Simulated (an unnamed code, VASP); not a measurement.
MgC2: VASP beside the unnamed code

```
Mg C
1.0
     3.95078    0.00000    0.00000
     0.00000    3.95078    0.00000
     0.00000    0.00000    4.78761
Mg C
2 4
Direct
  0.00000 0.00000 0.50000
  0.50000 0.50000 0.00000
  0.38766 0.61235 0.50000
  0.11235 0.11235 0.00000
  0.61235 0.38766 0.50000
  0.88765 0.88765 0.00000
```

Alike in both runs: task single point; functional PBE; k mesh 5 × 5 × 5; occupations fermi-dirac, width 0.05 eV; no spin polarisation.

```csv
,VASP,unnamed code
version,VASP 6.6.1,unnamed code
potentials or method,"VASP PAW PBE potentials, release 64 (Mg_sv, C)",unnamed-code PAW
plane-wave cutoff (eV),600,420
valence electrons in the cell,36,36
```

|  | VASP | unnamed code | unnamed code less VASP |
| --- | --- | --- | --- |
| gap on the k mesh at the Fermi level (eV) | 2.44 | 2.45 | +0.004 |
| least direct gap on the mesh (eV) | 2.77 | 2.77 | -0.002 |
| rms of the force components (eV/Å) | 0.051 | 0.097 | +0.0463 |

Atom by atom the forces differ by 0.046 eV/Å (rms over components).

Noted on VASP's run: the cutoff is short for stress, so the pressure is rough. Noted on the unnamed code's run: odd divisions of the mesh miss points on the zone boundary, where band edges often lie, so the gap on the mesh can be too wide.

Refining the calculation:

There is a fault in the input of the VASP run above. ENCUT = 600 eV leaves little margin over the default cutoff (ENMAX) of the Mg_sv potential. An incomplete basis shows most in the stress, where it acts as a false pressure (Pulay stress), and so also in a relaxed cell. The usual choice for stresses is about 1.3 times the largest ENMAX.

So the calculation was run again with this line in the INCAR, all else as before:

```
ENCUT = 650
```

|  | first run | second run |
| --- | --- | --- |
| pressure (GPa) | 2.26 | 2.06 |
| gap on the k mesh (eV) | 2.44 | 2.44 |
| largest force on an atom (eV/Å) | 0.107 | 0.107 |

Here the changes are small in absolute terms, which could only be known by checking.

Both runs used VASP 6.6.1, the later one in a build with local bug fixes that don't change this comparison.

Launch commands:

- VASP: `mpirun -np 1 vasp_std > vasp.out`
- unnamed code: `dft run input.yaml --threads 2 --pin off --max-ram 5632MiB --backend cpu --events-out ev --progress --plain --runs-dir out`
